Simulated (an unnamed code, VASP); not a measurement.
Mg2TeS at 6 levels of theory: results, times and hardware

The system is a crystal of composition Mg2TeS. A run at the G₀W₀@PBE level (4 atoms, 6×6×6 k mesh) took 89 min in VASP, with 1 MPI rank on an AMD EPYC 9R45 (Zen 5).

Cell: 4 atoms, space group R-3m, edges of 6.858 Å, angles of 33.5°, 21.83 Å³ per atom. Single points, computed with VASP 6.6.1. Settings: no spin polarisation.

Method       Basis                             k mesh  Gap (eV)  Pressure (GPa)  Largest force (eV/Å)  Wall time  Hardware                           Notes
PBE          PAW (Mg, S, Te), 600 eV           6×6×6   0.37      0.7             0.053                 2.3 min    1 MPI rank, Intel Xeon             also forces, stress and fields on a grid
r²SCAN       PAW (Mg, S, Te), 660 eV           6×6×6   0.89      −0.2            0.007                 21 min     1 MPI rank, AMD EPYC (Zen 3)       also forces and stress
HSE06        PAW (Mg, S, Te), 520 eV           4×4×4   1.04      −0.5            0.003                 52 min     1 MPI rank, AMD EPYC (Zen 5)       also forces, stress and fields on a grid
G₀W₀@PBE     PAW (Mg_GW, S_GW, Te_GW), 500 eV  6×6×6   1.27      –               –                     89 min     1 MPI rank, AMD EPYC 9R45 (Zen 5)  149 bands; screening to 80 eV; PRECFOCK = Fast
G₀W₀@PBEsol  PAW (Mg_GW, S_GW, Te_GW), 500 eV  2×2×2   0.83      –               –                     4.2 min    1 MPI rank, Intel Xeon             38 bands; screening to 200 eV; PRECFOCK = Fast

No ratio to PBE is drawn for the higher levels, since the runs differ in hardware or settings. The 1.27 eV of G₀W₀@PBE is a quasiparticle gap; its starting point has 0.36 eV. The times of r²SCAN and HSE06 include a first step with PBE, which took 3.9 min and 52 s. Of the 4.2 min for G₀W₀@PBEsol, the GW step itself took 1.7 min.

The cell is the same as above. Single points, run with the unnamed code. Settings: no spin polarisation.

Method    Basis        k mesh  Gap (eV)  Pressure (GPa)  Largest force (eV/Å)  Hardware                    Notes
PBE       PAW, 420 eV  8×8×8   0.40      0.8             0.048                 2 threads, Arm Neoverse V1  also forces, stress and bands on a path
r²SCAN    PAW, 500 eV  6×6×6   0.93      0.0             0.001                 2 threads, Arm Neoverse V1  also forces and stress
PBE0      PAW, 420 eV  6×6×6   1.74      −0.4            0.016                 2 threads, Arm Neoverse N1  also forces, stress, bands on a path and fields on a grid
G₀W₀@PBE  PAW, 420 eV  4×4×4   1.30      –               –                     2 threads, Arm Neoverse V1  328 empty bands; screening to 140 eV; plasmon pole

No ratio to PBE is drawn for r²SCAN, PBE0 or G₀W₀@PBE, since the runs differ in hardware or settings. The 1.30 eV of G₀W₀@PBE is a quasiparticle gap; its starting point has 0.37 eV.

Starting cell: 4 atoms, space group R-3m, edges of 6.890 Å, angles of 33.5°, 22.13 Å³ per atom. Relaxation of cell and atoms, run with VASP 6.6.1. Settings: plane waves to 660 eV with PAW (Mg, S, Te); an 8×8×8 k mesh; no spin polarisation. r²SCAN took 75 min with 1 MPI rank on an AMD EPYC (Zen 5). Result: relaxed volume 21.74 Å³/atom, gap 0.88 eV.

The time of r²SCAN includes a first relaxation with PBE, which took 8.8 min.

Each step of the G₀W₀@PBE (VASP) run was launched with:
    mpirun -np 1 vasp_std > vasp.out

Each time is the wall time of a single run on a shared host, where other jobs can slow it. Gaps are read on the k mesh, which can miss the band edges. The 2×2×2 mesh is coarse, and a denser one would cost more. Results belong to these settings; their convergence is not shown here.

Launch command of one of the unnamed-code runs: `dft run input.yaml --threads 2 --pin off --max-ram 2764MiB --backend cpu --events-out ev --progress --plain --runs-dir out`

Refining the calculation:

There is a warning in the output of one of the VASP runs behind these results (Mg2TeS, GW on PBE, 6×6×6 mesh):

```
Automatic setting of frequency mesh for GW failed. Frequency mesh
properly not suitable for determining QP energies. Consider
increasing number of kpoints.
```

The frequency grid, with NOMEGA = 96 and OMEGAMAX = 20, is too coarse for a Kohn–Sham gap of 0.36 eV. The warning speaks of k-points, but it appears when OMEGAMAX/NOMEGA is more than about half the Kohn–Sham gap, and a denser frequency grid ends it on the same k mesh.

The run was repeated with this line in the INCAR, all else as before:

```
NOMEGA = 192
```

The warning no longer appears. A third run, with NOMEGA = 288, tests whether that is enough.

|  | first run | second run | third run |
| --- | --- | --- | --- |
| quasiparticle gap (eV) | 1.27 | 1.26 | 1.26 |
| least direct quasiparticle gap (eV) | 2.00 | 1.99 | 1.99 |

Here the coarse grid did little harm: the three values of the gap lie within 0.01 eV, and those of the direct gap within 0.01 eV. That could only be known by checking. The k mesh, the bands and the response cutoff are unchanged, so this says nothing about their convergence.

All runs used VASP 6.6.1, the later ones in a build with local bug fixes that don't change this comparison. The second took 139 min on one core of an Intel Xeon 6975P-C, on a shared host.
